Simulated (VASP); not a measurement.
# PbI2: GW quasiparticle gap, part 2 of 3

How does the gap of PbI2 change from the starting functional to GW? The cell is of the CdI2 type, one of the forms listed for this formula, which need not be the common one. The start is a cell from a database of measured crystal structures.

VASP 6.6.1, plane waves and PAW; the level of theory is named at each step.

So far, gap on the k-mesh (eV): step 3 (empty bands, functional PBE) 2.21.

## Step 4: evGW0

This step: evGW0 on PBE; plane waves and PAW (Pb_d_GW, I_GW) (VASP 6.6.1).

The lowest NBANDSGW levels in G are updated for four passes while W stays fixed, so the result depends less on the starting levels.

File INCAR:

```
SYSTEM = PbI2
PREC = Accurate
ENCUT = 300
ISMEAR = 0
SIGMA = 0.01
LREAL = .FALSE.
GGA = PE
NBANDS = 632
ALGO = EVGW0
NELMGW = 4
ENCUTGW = 170
NOMEGA = 48
PRECFOCK = Fast
NBANDSGW = 24
LWAVE = .FALSE.
LCHARG = .FALSE.
```

File POSCAR:

```
PbI2
1.0
    4.5550000000      0.0000000000      0.0000000000
   -2.2775000000      3.9447457142      0.0000000000
    0.0000000000      0.0000000000      6.9770000000
Pb I
1 2
Direct
    0.0000000000      0.0000000000      0.0000000000
    0.3333333333      0.6666666667      0.2650000000
    0.6666666667      0.3333333333      0.7350000000
```

File KPOINTS:

```
Automatic mesh
0
Gamma
3 3 4
0 0 0
```

The projector-augmented-wave data sets are Pb_d_GW and I_GW (PBE family, release 64).

Started as:

```console
mpirun -np 8 vasp_std
```

The log of the run:

```text
[banner, memory and clock lines left out]
running    8 mpi-ranks, on    1 nodes
[...]
|                                                                             |
|           W    W    AA    RRRRR   N    N  II  N    N   GGGG   !!!           |
|           W    W   A  A   R    R  NN   N  II  NN   N  G    G  !!!           |
|           W    W  A    A  R    R  N N  N  II  N N  N  G       !!!           |
|           W WW W  AAAAAA  RRRRR   N  N N  II  N  N N  G  GGG   !            |
|           WW  WW  A    A  R   R   N   NN  II  N   NN  G    G                |
|           W    W  A    A  R    R  N    N  II  N    N   GGGG   !!!           |
|                                                                             |
|     For optimal performance we recommend to set                             |
|       NCORE = 2 up to number-of-cores-per-socket                            |
|     NCORE specifies how many cores store one orbital (NPAR=cpu/NCORE).      |
|     This setting can greatly improve the performance of VASP for DFT.       |
|     The default, NCORE=1 might be grossly inefficient on modern             |
|     multi-core architectures or massively parallel machines. Do your [...]  |
|     Unfortunately you need to use the default for GW and RPA                |
|     calculations (for HF NCORE is supported but not extensively tested      |
|     yet).                                                                   |
|                                                                             |

|                                                                             |
|           W    W    AA    RRRRR   N    N  II  N    N   GGGG   !!!           |
|           W    W   A  A   R    R  NN   N  II  NN   N  G    G  !!!           |
|           W    W  A    A  R    R  N N  N  II  N N  N  G       !!!           |
|           W WW W  AAAAAA  RRRRR   N  N N  II  N  N N  G  GGG   !            |
|           WW  WW  A    A  R   R   N   NN  II  N   NN  G    G                |
|           W    W  A    A  R    R  N    N  II  N    N   GGGG   !!!           |
|                                                                             |
|     The default for ENCUTGWSOFT is different in this version of VASP.       |
|     please manually set ENCUTGWSOFT =170 in the INCAR file.                 |
|                                                                             |

 LDA part: xc-table for (Slater+PW92), standard interpolation
 found WAVECAR, reading the header
 POSCAR, INCAR and KPOINTS ok, starting setup
[...]
reading WAVECAR
 the WAVECAR file was read successfully
 initial charge from wavefunction
 available memory per node:     54.22 GB, setting MAXMEM to     55516

 The Fermi energy was updated, please check that it is located mid-gap
[...]
performed       8606000 updates of chi_q(r,r)
 total number of BLAS operations      27415.15 Gflops
NQ=   7    0.3333    0.3333    0.2500,
|.........|.........|.........|.........|.........|.........|.........|.........
 performed       9879000 updates of chi_q(r,r)
 total number of BLAS operations      31612.89 Gflops
NQ=   8    0.0000    0.0000    0.5000,
|.........|.........|.........|.........|.........|.........|.........|.........
 performed      10848000 updates of chi_q(r,r)
 total number of BLAS operations      34770.64 Gflops
NQ=   9    0.3333   -0.0000    0.5000,
|.........|.........|.........|.........|.........|.........|.........|.........
 performed      12606000 updates of chi_q(r,r)
 total number of BLAS operations      40354.09 Gflops
NQ=  10    0.3333    0.3333    0.5000,
|.........|.........|.........|.........|.........|.........|.........|.........
 performed      13818000 updates of chi_q(r,r)
 total number of BLAS operations      44203.73 Gflops
 resolving degeneracies of screened two electron integrals

 calculate QP shifts <psi_nk| G(iteration)W_0 |psi_nk>: iteration 2
 allocating   6 responsefunctions rank=   648
 shmem allocating  48 responsefunctions rank=   648
 response function shared by NCSHMEM nodes    1
 Doing            6  frequencies on each core in blocks of           48
NQ=   1    0.0000    0.0000    0.0000,
 ERROR in DETERMINE_SLOT_INTER_WEIGHT: the frequency range is not sufficient
   330.659369729799        329.8956
 ERROR in DETERMINE_SLOT_INTER_WEIGHT: the frequency range is not sufficient
   330.263362882465        329.8956
 ERROR in DETERMINE_SLOT_INTER_WEIGHT: the frequency range is not sufficient
   331.279291790290        329.8956
|.........|.........|.........|......... ERROR in DETERMINE_SLOT_INTER_WEIGHT: the frequency range is not sufficient
   331.146545211786        329.8956
|                                                                             |
|     EEEEEEE  RRRRRR   RRRRRR   OOOOOOO  RRRRRR      ###     ###     ###     |
|     E        R     R  R     R  O     O  R     R     ###     ###     ###     |
|     E        R     R  R     R  O     O  R     R     ###     ###     ###     |
|     EEEEE    RRRRRR   RRRRRR   O     O  RRRRRR       #       #       #      |
|     E        R   R    R   R    O     O  R   R                               |
|     E        R    R   R    R   O     O  R    R      ###     ###     ###     |
|     EEEEEEE  R     R  R     R  OOOOOOO  R     R     ###     ###     ###     |
|                                                                             |
|     SCREENED_TWO_ELECTRON_CACHED involved bands -170.168 160.979 1 1 79     |
|     1 1                                                                     |
|                                                                             |
|       ---->  I REFUSE TO CONTINUE WITH THIS SICK JOB ... BYE!!! <----       |
|                                                                             |

 ERROR in DETERMINE_SLOT_INTER_WEIGHT: the frequency range is not sufficient
   330.711739253873        329.8956
 ERROR in DETERMINE_SLOT_INTER_WEIGHT: the frequency range is not sufficient
   329.916665345970        329.8956
 ERROR in DETERMINE_SLOT_INTER_WEIGHT: the frequency range is not sufficient
   330.263362882465        329.8956
 ERROR in DETERMINE_SLOT_INTER_WEIGHT: the frequency range is not sufficient
   329.916665345970        329.8956
1
1
1
1
1
1
1
1
[key lines of the parts left out:]
E-fermi :   2.9299
```

Run time: 14 min. Hardware: 8 MPI ranks of Intel Xeon Platinum 8488C (Sapphire Rapids), shared host.

The run ended with an error.

VASP's message: “ERROR in DETERMINE_SLOT_INTER_WEIGHT: the frequency range is not sufficient”. No number of this run is used.

## Step 5: Orbitals for another starting point

This step: PBE; plane waves and PAW (Pb_d_GW, I_GW) (VASP 6.6.1).

A hybrid converges faster from good orbitals, so a cheap PBE run writes WAVECAR first.

File INCAR:

```
SYSTEM = PbI2
PREC = Accurate
ENCUT = 300
EDIFF = 1E-05
NELM = 100
ISMEAR = 0
SIGMA = 0.01
LREAL = .FALSE.
ALGO = Normal
GGA = PE
NBANDS = 21
LORBIT = 11
LWAVE = .TRUE.
LCHARG = .FALSE.
KPAR = 4
NCORE = 2
```

POSCAR is that of step 4.

KPOINTS is that of step 4.

Started as:

```console
mpirun -np 8 vasp_std
```

The log of the run:

```text
[banner, memory and clock lines left out]
running    8 mpi-ranks, on    1 nodes
 distrk:  each k-point on    2 cores,    4 groups
 distr:  one band on    2 cores,    1 groups

 POSCAR found type information on POSCAR PbI
 POSCAR found :  2 types and       3 ions
 LDA part: xc-table for (Slater+PW92), standard interpolation
 POSCAR, INCAR and KPOINTS ok, starting setup
 FFT: planning ... GRIDC
 FFT: planning ... GRID_SOFT
 FFT: planning ... GRID
 WAVECAR not read
 entering main loop
       N       E                     dE             d eps       ncg     rms          rms(c)
DAV:   1     0.194350897471E+03    0.19435E+03   -0.97899E+03   539   0.116E+03
DAV:   2     0.645045848978E+01   -0.18790E+03   -0.18071E+03   529   0.345E+02
DAV:   3    -0.778572752216E+01   -0.14236E+02   -0.14096E+02   605   0.758E+01
DAV:   4    -0.868234685267E+01   -0.89662E+00   -0.89586E+00   664   0.166E+01
DAV:   5    -0.870488547370E+01   -0.22539E-01   -0.22537E-01   588   0.300E+00    0.176E+00
DAV:   6    -0.853481533938E+01    0.17007E+00   -0.30946E-01   651   0.566E+00    0.870E-01
DAV:   7    -0.852782879502E+01    0.69865E-02   -0.10205E-01   588   0.217E+00    0.390E-01
DAV:   8    -0.853221044496E+01   -0.43816E-02   -0.11182E-02   493   0.163E+00    0.870E-02
DAV:   9    -0.853254556305E+01   -0.33512E-03   -0.17032E-03   593   0.523E-01    0.314E-02
DAV:  10    -0.853255522543E+01   -0.96624E-05   -0.20152E-04   514   0.966E-02    0.119E-02
DAV:  11    -0.853256212848E+01   -0.69031E-05   -0.32603E-05   507   0.605E-02
   1 F= -.85325621E+01 E0= -.85325621E+01  d E =-.107459E-78
 writing wavefunctions
```

Run time: 2.8 s. Hardware: 8 MPI ranks; peak memory 1.2 GiB.

OUTCAR, selected parts (step 5):

```text
The static configuration has the point symmetry D_3d.

 Found     10 irreducible k-points:

   k-points           NKPTS =     10   k-points in BZ     NKDIM =     10   number of bands    NBANDS=     21

   NELECT =      30.0000    total number of electrons

 E-fermi :   1.9557

 k-point     1 :       0.0000    0.0000    0.0000
  band No.  band energies     occupation
    ...
     11       0.8031      2.00000
     12       0.8031      2.00000
     13       0.8973      2.00000
     14       0.8973      2.00000
     15       1.1177      2.00000
     16       4.2758      0.00000
     17       5.1811      0.00000
     18       5.1811      0.00000
     19       8.2257      0.00000
     20       9.3288      0.00000
    ...

 k-point     2 :       0.3333   -0.0000    0.0000
  band No.  band energies     occupation
    ...
     11      -0.4591      2.00000
     12      -0.0929      2.00000
     13       0.7709      2.00000
     14       1.0849      2.00000
     15       1.5092      2.00000
     16       4.6947      0.00000
     17       5.5120      0.00000
     18       6.0442      0.00000
     19       7.2665      0.00000
     20       9.2331      0.00000
    ...

  Total        1.2061655      1.2061655      1.1857694     -0.0000000     -0.0000000      0.0000000
  in kB       15.4149228     15.4149228     15.1542583     -0.0000000     -0.0000000      0.0000000
  external PRESSURE =      15.3280346 kB  Pullay stress =       0.0000000 kB

 POSITION                                       TOTAL-FORCE (eV/Angst)
 -----------------------------------------------------------------------------------
      0.00000      0.00000      0.00000         0.000000      0.000000      0.000000
     -0.00000      2.62983      1.84891        -0.000000      0.000000      0.143940
      2.27750      1.31492      5.12809         0.000000     -0.000000     -0.143940
 -----------------------------------------------------------------------------------
    total drift:                               -0.000000      0.000000      0.000000

  FREE ENERGIE OF THE ION-ELECTRON SYSTEM (eV)
  ---------------------------------------------------
  free  energy   TOTEN  =        -8.5325621285 eV

  energy  without entropy=       -8.5325621285  energy(sigma->0) =       -8.53256213

 total charge
# of ion       s       p       d       f       tot
--------------------------------------------------
    1        3.522   0.490   9.852   0.013  13.876
    2        1.620   3.111   0.016   0.000   4.747
    3        1.620   3.111   0.016   0.000   4.747
--------------------------------------------------
tot          6.762   6.712   9.884   0.013  23.371

[... 7 parts as in an earlier step ...]

[... 5 further parts left out ...]
```

This step gave:

```yaml
fermi_energy: 1.956 eV
pressure: 1.533 GPa
```

The run ends at a pressure of 1.53 GPa, with forces up to 0.14 eV/Å.

## Step 6: Another starting point

This step: HSE06; plane waves and PAW (Pb_d_GW, I_GW) (VASP 6.6.1).

To see how much the result owes to its start, the ground state is made again with HSE06. A small SIGMA keeps every occupation at zero or full.

File INCAR:

```
SYSTEM = PbI2
PREC = Accurate
ENCUT = 300
EDIFF = 1E-08
NELM = 100
ISMEAR = 0
SIGMA = 0.01
LREAL = .FALSE.
ALGO = Normal
LHFCALC = .TRUE.
AEXX = 0.25
GGA = PE
HFSCREEN = 0.2
LASPH = .TRUE.
NBANDS = 21
PRECFOCK = Fast
LORBIT = 11
LWAVE = .TRUE.
LCHARG = .FALSE.
KPAR = 4
```

POSCAR is that of step 5.

KPOINTS is that of step 5.

The run starts from files that an earlier step left in the folder.

Started as:

```console
mpirun -np 8 vasp_std
```

The log of the run:

```text
[banner, memory and clock lines left out]
running    8 mpi-ranks, on    1 nodes
 distrk:  each k-point on    2 cores,    4 groups
 distr:  one band on    1 cores,    2 groups

 POSCAR found type information on POSCAR PbI
 POSCAR found :  2 types and       3 ions
 [... a notice as in an earlier step ...]

 LDA part: xc-table for (Slater+PW92), standard interpolation
 [... a notice as in an earlier step ...]

 found WAVECAR, reading the header
  number of bands has changed, file:    21 present:    22
  trying to continue reading WAVECAR, but it might fail
 POSCAR, INCAR and KPOINTS ok, starting setup
 FFT: planning ... GRIDC
 FFT: planning ... GRID_SOFT
 FFT: planning ... GRID
 reading WAVECAR
 random initialization beyond band           21
 the WAVECAR file was read successfully
 initial charge from wavefunction
 entering main loop
       N       E                     dE             d eps       ncg     rms          rms(c)
DAV:   1    -0.106116412138E+02   -0.10612E+02   -0.30007E+00   532   0.379E+01    0.163E+00
DAV:   2    -0.105586607399E+02    0.52980E-01   -0.16649E-01   556   0.709E+00    0.869E-01
DAV:   3    -0.105415386011E+02    0.17122E-01   -0.48784E-02   502   0.445E+00    0.395E-01
DAV:   4    -0.105391690666E+02    0.23695E-02   -0.69061E-03   570   0.158E+00    0.187E-01
DAV:   5    -0.105387326947E+02    0.43637E-03   -0.95033E-04   634   0.521E-01    0.970E-02
DAV:   6    -0.105386065094E+02    0.12619E-03   -0.12051E-04   610   0.178E-01    0.540E-02
DAV:   7    -0.105385606788E+02    0.45831E-04   -0.22254E-05   678   0.681E-02    0.313E-02
DAV:   8    -0.105385444328E+02    0.16246E-04   -0.76757E-06   706   0.292E-02    0.182E-02
DAV:   9    -0.105385389141E+02    0.55187E-05   -0.24540E-06   694   0.134E-02    0.106E-02
DAV:  10    -0.105385370398E+02    0.18743E-05   -0.64971E-07   648   0.657E-03    0.625E-03
DAV:  11    -0.105385364292E+02    0.61063E-06   -0.28073E-07   716   0.413E-03    0.363E-03
DAV:  12    -0.105385362150E+02    0.21413E-06   -0.77108E-08   648   0.213E-03    0.212E-03
DAV:  13    -0.105385361439E+02    0.71138E-07   -0.32816E-08   644   0.138E-03    0.124E-03
DAV:  14    -0.105385361127E+02    0.31240E-07   -0.80409E-09   448   0.825E-04    0.744E-04
DAV:  15    -0.105385360980E+02    0.14670E-07   -0.72110E-09   364   0.764E-04    0.443E-04
DAV:  16    -0.105385360913E+02    0.67134E-08   -0.37980E-09   364   0.819E-04
   1 F= -.10538536E+02 E0= -.10538536E+02  d E =0.000000E+00
 writing wavefunctions
```

Wall time 97 s (8 MPI ranks); peak memory 2 GiB.

OUTCAR, selected parts (step 6):

```text
   k-points           NKPTS =     10   k-points in BZ     NKDIM =     36   number of bands    NBANDS=     22

   NELECT =      30.0000    total number of electrons

  exchange ACFDT corr.  =         0.00000000  see jH, gK, PRB 81, 115126

 E-fermi :   1.5465

 k-point     1 :       0.0000    0.0000    0.0000
  band No.  band energies     occupation
    ...
     11       0.0901      2.00000
     12       0.0901      2.00000
     13       0.1624      2.00000
     14       0.1624      2.00000
     15       0.4504      2.00000
     16       4.4670      0.00000
     17       5.3986      0.00000
     18       5.3986      0.00000
     19       8.5159      0.00000
     20       9.6511      0.00000
    ...

 POSITION                                       TOTAL-FORCE (eV/Angst)
 -----------------------------------------------------------------------------------
      0.00000      0.00000      0.00000         0.000000     -0.000000     -0.000000
     -0.00000      2.62983      1.84891         0.000000      0.000000      0.007214
      2.27750      1.31492      5.12809        -0.000000     -0.000000     -0.007214
 -----------------------------------------------------------------------------------
    total drift:                                0.000009      0.000018      0.000015

  FREE ENERGIE OF THE ION-ELECTRON SYSTEM (eV)
  ---------------------------------------------------
  free  energy   TOTEN  =       -10.5385360913 eV

  energy  without entropy=      -10.5385360913  energy(sigma->0) =      -10.53853609

[... 7 parts as in an earlier step ...]

[... 9 further parts left out ...]
```

The k-mesh is coarse for exact exchange; levels may shift by about 0.1 eV on a finer one. The PAW data sets were made with PBE, which is usual practice but a small mismatch for other functionals.

Numbers from this step:

| Property | Result |
| --- | --- |
| free energy (TOTEN) | -10.54 eV |
| Fermi energy | 1.546 eV |
| gap on the k-mesh | 2.941 eV |
| least direct gap on the k-mesh | 2.941 eV |

## Step 7: Empty bands, functional HSE06

The next step needs empty bands that the ground-state run didn't converge, so the Hamiltonian is diagonalised exactly for NBANDS bands, in a single step. LOPTICS writes the k-derivatives of the orbitals (WAVEDER), which give the long-wavelength limit of the screening.

File INCAR:

```
SYSTEM = PbI2
PREC = Accurate
ENCUT = 300
ISMEAR = 0
SIGMA = 0.01
LREAL = .FALSE.
LHFCALC = .TRUE.
AEXX = 0.25
GGA = PE
HFSCREEN = 0.2
LASPH = .TRUE.
NBANDS = 632
PRECFOCK = Fast
ALGO = Exact
NELM = 1
LWAVE = .TRUE.
LCHARG = .FALSE.
LOPTICS = .TRUE.
NEDOS = 1000
CSHIFT = 0.1
```

POSCAR is that of step 6.

KPOINTS is that of step 6.

The run starts from files that an earlier step left in the folder.

Started as:

```console
mpirun -np 8 vasp_std
```

The log of the run:

```text
[... set-up lines as in an earlier step ...]
 entering main loop
       N       E                     dE             d eps       ncg     rms          rms(c)
DIA:   1    -0.105385360846E+02   -0.10539E+02    0.00000E+00     0   0.000E+00
   1 F= -.10538536E+02 E0= -.10538536E+02  d E =-.488933-118
 writing wavefunctions
 optical routines
 imaginary and real dielectric function
 recalculating local potential from charge density
 direction            1
 direction            2
 direction            3
```

Wall time 5.2 min (8 MPI ranks); peak memory 3 GiB.

Parts of OUTCAR (step 7):

```text
 POSITION                                       TOTAL-FORCE (eV/Angst)
 -----------------------------------------------------------------------------------
      0.00000      0.00000      0.00000         0.000000      0.000000      0.000000
     -0.00000      2.62983      1.84891        -0.000000     -0.000000      0.007196
      2.27750      1.31492      5.12809        -0.000000      0.000000     -0.007196
 -----------------------------------------------------------------------------------
    total drift:                                0.000001      0.000002      0.000001

  FREE ENERGIE OF THE ION-ELECTRON SYSTEM (eV)
  ---------------------------------------------------
  free  energy   TOTEN  =       -10.5385360846 eV

  energy  without entropy=      -10.5385360846  energy(sigma->0) =      -10.53853608

[... 1 part as in an earlier step ...]

[... 2 further parts left out ...]
[key lines of the parts left out:]
E-fermi :   1.4550
```

(Continued in part 3 of 3.)

[Lines on the potential files, build, host, timing and source positions are cut from VASP's logs without a mark.]

[Logs are printed without paths, hosts, clocks, repeated set-up lines and the standing remarks that a program may print on its own settings, such as how far it seeks lower states.]

[Hosts, paths, dates, database ids (printed as entryN), source tags and the programs' standing remarks are cut or masked in the printed files.]

[Pressures printed for these runs are not shown converged in the cutoff: they can be off by several GPa and have the wrong sign.]

[In band tables of VASP the shares of atoms and orbitals are scaled to a sum of 1 inside the atoms' spheres.]
